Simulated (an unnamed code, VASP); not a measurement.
# SnTeSe in two plane-wave programs, part 2 of 2

One calculation is typed for both programs; each brings its own data sets. How far apart do they land? The cell is taken from a series of runs on this material, whose earlier steps may have relaxed, scaled, displaced or heated it; both programs get it as it stands.

VASP 6.6.1 and the unnamed code.

So far: The starting structure; VASP: zone-centre phonons, PBE.

**3. The unnamed code: zone-centre phonons, PBE**

Level of this step: the unnamed code beside VASP: Kohn-Sham DFT, plane waves, PBE (unnamed code).

The unnamed code runs on its PAW soft_1 files.

The same cell, functional, mesh and smearing now go to the unnamed code, which takes its cutoff from its data sets.

Input file input.yaml:

```yaml
crystal:
  lattice:
    - [4.0724645243, 0.0, 0.0]
    - [-2.0362322621, 3.4577036608, 0.0]
    - [0.0, 0.0, 30.0]
  atoms:
    - { symbol: Sn, position: [0.00113716, 0.0022743201, 0.3351618678] }
    - { symbol: Se, position: [0.3344096065, 0.668819213, 0.3868849526] }
    - { symbol: Te, position: [0.6644532335, 0.328906467, 0.2746198461] }
  periodic: [true, true, false]
kpoints:
  mp_grid: { grid: [12, 12, 1] }
hamiltonian:
  xc: pbe
  pseudopotentials: { kind: paw, paw: { folder: soft_1 } }
scf:
  occupations: { method: methfessel_paxton, width: 0.2 }
output:
  eigenvalues: true
phonons:
  method: dfpt
```

On the command line:

```sh
$ dft run input.yaml --threads 8 --pin off --max-ram 16384MiB --backend cpu --events-out ev --progress --plain --runs-dir out
```

Numbers of over 12 decimals in the logs are rounded to 6 here.

The log of the run:

```text
zone centre: on kpoints.mp_grid the ground state, and the responses unless they are solved on pairs of k-points, stand on 43 of the mesh's 144 k-points, reduced under 2 symmetry operations, with k and −k counted as one. Each operation leaves every solved displacement unchanged or reverses it
Engine: dft, x86_64-unknown-linux-gnu
Pseudopotentials: kind: paw
Pseudopotential: Sn, paw, valence charge 14, recommended cutoff 420 eV (normal), soft_1/Sn.paw
Pseudopotential: Se, paw, valence charge 16, recommended cutoff 420 eV (normal), soft_1/Se.paw
Pseudopotential: Te, paw, valence charge 16, recommended cutoff 420 eV (normal), soft_1/Te.paw
Functional definition: PBE
  parameter kappa = 0.804
  parameter beta = 0.066725
  exchange = pbe_x(kappa = kappa, mu = beta*pi^2/3)
  correlation = pbe_c(beta = beta)
Crystal: 3 atoms, lattice volume = 422.441 Å³
Basis set: ecut = 420 eV, 8305 PW (Γ), exchange–correlation on 60×60×432 points (8 copies of the dense FFT grid, shifted against one another)
Bands: 28, of which v1, the nominal top of the filled ones, is band 23 counted from 1 (22 counted from 0)
Symmetry: 2 space group operations
k-points: 43 of 144 (time reversal used)
Non-local potential: Sn, projectors of the file, l = 0: 2, l = 1: 2, l = 2: 2, l = 3: 1
Non-local potential: Se, projectors of the file, l = 0: 2, l = 1: 2, l = 2: 3, l = 3: 1
Non-local potential: Te, projectors of the file, l = 0: 2, l = 1: 2, l = 2: 2, l = 3: 1
PAW form: soft (Blöchl's): semilocal exchange-correlation on the pseudo side does not see the compensation charge
PAW one-centre angular grid: Sn, 590 points (default); XC on 64 Gauss nodes
PAW one-centre angular grid: Se, 590 points (default); XC on 64 Gauss nodes
PAW one-centre angular grid: Te, 590 points (default); XC on 64 Gauss nodes
Initial density: superposition of atomic densities (neutral atoms: chi_scale 0, normalization atom)
Initial wavefunctions: pseudopotential atomic-orbital guess
Functional: x = pbe(κ = 0.804, μ = 0.219515), c = pbe(β = 0.066725)
iter 1 solved again at ethr=1.96e-3 eV; its pass at ethr=3.10e-3 eV (dr2=9.03e-1 eV) is discarded
SCF iter   1: F=—  HF=-18474.147293 eV  |F-HF|=—  |Δ(HF+E_count)|=         —  Δρ=1.11e-2  dr2=9.15e-1  ethr=1.96e-3  ⟨swp⟩=1.1  Hψ=9459  notcnv=0
preconditioner: auto → LDOS  [metal: Δε(μ)=0.005 eV  Ē_g=8.944 eV  σ=0.200 eV  W_gap=0.02  n_scr=48 (ndim 8)  ℏωp=7.2 eV  f_vac=0.755  D(μ)=0.89/eV (n_scr^D=4)  β→1.0]
SCF iter   2: F=—  HF=-18474.095599 eV  |F-HF|=—  |Δ(HF+E_count)|=   5.17e-2  S|Δr|=    0.00e0  Δρ=7.28e-3  dr2=1.07e0  ethr=1.96e-3  ⟨swp⟩=4.1  Hψ=3053  notcnv=0  defer=9
SCF iter   3: F=—  HF=-18473.954005 eV  |F-HF|=—  |Δ(HF+E_count)|=   1.42e-1  S|Δr|=    0.00e0  Δρ=1.42e-3  dr2=4.27e-2  ethr=1.96e-3  ⟨swp⟩=3.1  Hψ=2155  notcnv=0  defer=13
SCF iter   4: F=—  HF=-18473.950999 eV  |F-HF|=—  |Δ(HF+E_count)|=   3.01e-3  S|Δr|=    0.00e0  Δρ=5.29e-4  dr2=2.90e-3  ethr=9.29e-5  ⟨swp⟩=3.0  Hψ=2049  notcnv=0  defer=13
SCF iter   5: F=—  HF=-18473.950457 eV  |F-HF|=—  |Δ(HF+E_count)|=   5.42e-4  S|Δr|=    0.00e0  Δρ=1.16e-4  dr2=1.09e-4  ethr=6.30e-6  ⟨swp⟩=3.0  Hψ=1949  notcnv=0  defer=13
SCF iter   6: F=—  HF=-18473.950510 eV  |F-HF|=—  |Δ(HF+E_count)|=   5.33e-5  S|Δr|=    0.00e0  Δρ=3.73e-5  dr2=1.35e-5  ethr=2.37e-7  ⟨swp⟩=3.6  Hψ=2435  notcnv=0  defer=13
SCF iter   7: F=—  HF=-18473.950514 eV  |F-HF|=—  |Δ(HF+E_count)|=   4.48e-6  S|Δr|=    0.00e0  Δρ=1.12e-5  dr2=5.51e-7  ethr=2.93e-8  ⟨swp⟩=3.3  Hψ=2150  notcnv=0  defer=13
SCF iter   8: F=—  HF=-18473.950562 eV  |F-HF|=—  |Δ(HF+E_count)|=   4.75e-5  S|Δr|=    0.00e0  Δρ=3.11e-6  dr2=5.25e-8  ethr=1.20e-9  ⟨swp⟩=3.6  Hψ=2628  notcnv=0  defer=13
SCF iter   9: F=—  HF=-18473.950562 eV  |F-HF|=—  |Δ(HF+E_count)|=   1.44e-8  S|Δr|=    0.00e0  Δρ=9.92e-7  dr2=3.15e-9  ethr=1.14e-10  ⟨swp⟩=3.3  Hψ=2681  notcnv=0  defer=13
SCF iter  10: F=—  HF=-18473.950562 eV  |F-HF|=—  |Δ(HF+E_count)|=   4.20e-8  S|Δr|=    0.00e0  Δρ=2.50e-7  dr2=1.53e-10  ethr=6.84e-12  ⟨swp⟩=3.9  Hψ=2799  notcnv=0  defer=13
SCF iter  11: F=—  HF=-18473.950562 eV  |F-HF|=—  |Δ(HF+E_count)|=   6.38e-9  S|Δr|=    0.00e0  Δρ=5.21e-8  dr2=1.49e-11  ethr=1.00e-12  ⟨swp⟩=3.0  Hψ=2200  notcnv=0  defer=13
SCF iter  12: F=-18473.950562 eV  HF=-18473.950562 eV  |F-HF|=1.56e-10  |Δ(HF+E_count)|=  6.15e-10  S|Δr|=    0.00e0  Δρ=1.08e-8  dr2=4.21e-13  ethr=1.00e-12  ⟨swp⟩=15.7  Hψ=7844  notcnv=0
SCF 1 converged in 12 iterations: F = -18473.950562 eV  dr2 = 4.21e-13
  greatest PAW one-centre occupation: 1.000 electrons in one spin orbital (limit 2), on the Se atom at site 1 (counted from 0), in its partial waves of l = 2
DFPT response loops at Γ: preconditioner auto → none (partly filled bands, converged f_vac=0.759); β = 0.50; Broyden in place of MSR1
SCF converged after 12 iterations
Stability not checked: this state was not tested for a lower state beside it, because cold or Methfessel-Paxton smearing, or corrected tetrahedra, fill the levels in a way that the test cannot read (fill_not_monotonic; see scf.lower_state_search)
Free energy (F): -18473.950562 eV
Harris-Foulkes:  -18473.950562 eV  (|F-HF|=1.56e-10)
Internal energy: -18473.949767 eV  (E = F + TS)
E sigma→0 (E₀):  -18473.950363 eV
Entropy (-TS):   -0.000795 eV (-0.265 meV/atom)
Fermi energy:    -5.312023 eV
Step filling:    the computed levels leave a gap of 0.0590 eV = 0.3 smearing widths at the electron count; against every level under it full and every level over it empty, smearing changes F+E_penalty+E_count by -0.281 meV and its σ→0 estimate by -0.082 meV
--- Per-component energies (eV) ---
  E_band       = -1375.434198
  E_kinetic    = 448.820725
  E_local      = -84150.605947  (includes V_loc(G=0)·N_el)
  E_nonlocal   = -143.406365
  E_hartree    = 41825.059248
  E_xc         = -331.428120
  E_vxc        = -269.931823  (∫ρ·V_xc dr)
  E_paw        = -11172.500346  (= ΣΔE_a)
  E_vpaw       = -910.429326  (= ΣTr[D̂ρ^β])
  E_aug_tail   = 0.000031  (compensation charges beyond the density's cutoff)
  E_ewald      = 35050.111008
  E_smearing   = -0.000795  (= −TS)
  E_closure    = -0.000000  (closes the sum)
  Σ components = -18473.950562   (vs F -18473.950562, Δ=0.00e0)
--- Band table (eV; the first three rows and the last of 43) ---
  k-point 0: bands = [... 19 lower, -6.5160, -6.4398, -5.3655, -5.2289, -4.7018, -2.6950, -1.8265 (-1.8265°), -1.7114, ... 1 higher]
  k-point 1: bands = [... 19 lower, -6.7633, -6.6590, -5.7669, -5.3971, -4.3084, -2.4157, -1.7021 (-1.7021°), -1.6754, ... 1 higher]
  k-point 2: bands = [... 19 lower, -6.9907, -6.7770, -6.5452, -5.5047, -4.0563, -2.3936, -1.3247 (-1.3247°), -1.0775, ... 1 higher]
  k-point 42: bands = [... 19 lower, -8.7710, -8.0383, -6.8560, -6.1450, -4.2768, -1.5481, -0.6803, -0.2449, ... 1 higher]
  ° read free of the cell's end (the report's vacuum.weakly_bound_levels)
--- Phonons (Γ-DFPT): 9 representative perturbations + reference, on 43 of 144 k-points (Σ response iterations 33) ---
  k mesh reduced under 2 symmetry operations, with k and −k counted as one. Each operation leaves every solved displacement unchanged or reverses it
  ASR residual: 1.568e-4 → 0.000e0 eV/Å²; symmetrization residual: 3.787e-5 eV/Å²
  ASR residual per site (eV/Å²): 1.57e-4 9.90e-5 3.03e-5
  Γ frequencies (cm⁻¹): 0.00 0.00 0.00 75.09 79.36 108.56 115.10 130.99 204.92
  non-analytic LO–TO correction: not included (Born effective charges unavailable; polar crystals: no LO–TO splitting at Γ)
```

Elapsed: 60 s, on 8 threads of AMD EPYC 7B13 (Zen 3), shared host; peak memory 2.3 GiB.

Reading the cycles: dr2 is the Hartree energy of the density residual (eV), the measure of convergence; HF is the Harris–Foulkes estimate of the energy, which meets the free energy F at convergence.

**4. Differences**

Known differences besides the potentials themselves: the unnamed code cuts the interaction across the vacuum, VASP repeats the sheet with a dipole correction (LDIPOL); the data sets hold 46 valence electrons in the unnamed code (on its PAW soft_1 files) and 26 in VASP; the cutoff is 420 eV in the unnamed code and 500 eV in VASP. Total energies have different zeros and are not compared.

The two programs side by side:

| quantity | unnamed code | VASP | difference |
| --- | --- | --- | --- |
| frequency 1 of the sorted lists (cm⁻¹) | 0.0 | -42.8 | +42.8 |

That frequency is where the two lists differ most. Here are all the zone-centre modes by rising frequency (cm⁻¹; imaginary ones negative). Three are rigid translations and should lie at zero:

| program | modes |
| --- | --- |
| unnamed code | 0.0, 0.0, 0.0, 75.1, 79.4, 108.6, 115.1, 131.0, 204.9 |
| VASP | -42.8, -0.4, -0.4, 75.1, 79.3, 108.3, 114.9, 127.3, 199.8 |

Not compared: the zone-centre modes one by one (VASP has an acoustic mode far from zero). Where the cell holds vacuum, a pressure given here is an average over it and none of the material.

**5. What came out**

- difference in frequency 1 of the sorted lists (zone-centre phonons, PBE): 43 cm⁻¹

The difference in frequency 1 of the sorted lists is 43 cm⁻¹ (zone-centre phonons, PBE). The data sets hold unlike numbers of valence electrons (46 in the unnamed code and 26 in VASP), so part of the differences may come from the potentials. What causes the difference of the zone-centre phonons, PBE pair stays open here. How closely two codes agree says nothing of how well the functional describes the real material.

**Correction: the dipole correction in a response run**

The run discussed here is shown in an earlier part, not in this one.

The input of VASP's phonon run of SnTeSe at PBE combines linear response (IBRION = 8) with the dipole correction (LDIPOL). VASP doesn't warn of that, but in this version the combination can spoil the modes that move atoms along the normal. The modes show it: a free slab can be moved in any direction at no cost, so three of them must be zero, yet only two lie within 10 cm⁻¹ of zero.

The rerun leaves the dipole correction out. Changes to INCAR:

```diff
-LDIPOL = .TRUE.
-IDIPOL = 3
-DIPOL = 0.5 0.5 0.332
-LVHAR = .TRUE.
-KPAR = 2
+KPAR = 16
```

KPAR shares the k points among the ranks. The runs side by side:

| run | LDIPOL |
| --- | --- |
| first run | on |
| rerun | off |
| finite displacements | on |

The modes in cm⁻¹, with imaginary ones negative and each column sorted, so that a row need not be the same vibration throughout:

| no. | first run | rerun | finite displacements | unnamed code, unchanged |
| --- | --- | --- | --- | --- |
| 1 | -42.8 | -0.4 | -0.3 | 0.0 |
| 2 | -0.4 | -0.4 | -0.2 | 0.0 |
| 3 | -0.4 | 0.0 | -0.1 | 0.0 |
| 4 | 75.1 | 75.1 | 75.1 | 75.1 |
| 5 | 79.3 | 79.4 | 79.3 | 79.4 |
| 6 | 108.3 | 108.2 | 108.4 | 108.6 |
| 7 | 114.9 | 114.9 | 115.0 | 115.1 |
| 8 | 127.3 | 131.3 | 131.4 | 131.0 |
| 9 | 199.8 | 205.3 | 205.6 | 204.9 |

Finite displacements (IBRION = 6) are an independent check, and do work with the dipole correction. Row by row, the rerun and that check differ by at most 0.3 cm⁻¹. The first run was on 2 MPI ranks of AMD EPYC 7R13 (Zen 3), shared host. The new runs used another build of VASP 6.6.1, on 16 MPI ranks of AMD EPYC (Zen 3) in a virtual machine, shared host.

Row by row, the first run and the rerun differ most at no. 1 (-42.8 against -0.4 cm⁻¹) and no. 9 (199.8 against 205.3 cm⁻¹). Row by row, the rerun and the unnamed code differ by at most 0.5 cm⁻¹. The new values replace the first ones. The other numbers above are still those of the first settings.

[Lines on the potential files, build, host, timing and source positions are cut from VASP's logs without a mark.]

[Logs are printed without paths, hosts, clocks, repeated set-up lines and the standing remarks that a program may print on its own settings, such as how far it seeks lower states.]

[Hosts, paths, dates, database ids (printed as entryN), source tags and the programs' standing remarks are cut or masked in the printed files.]

[VASP runs that did not converge can be left out without a line of their own.]
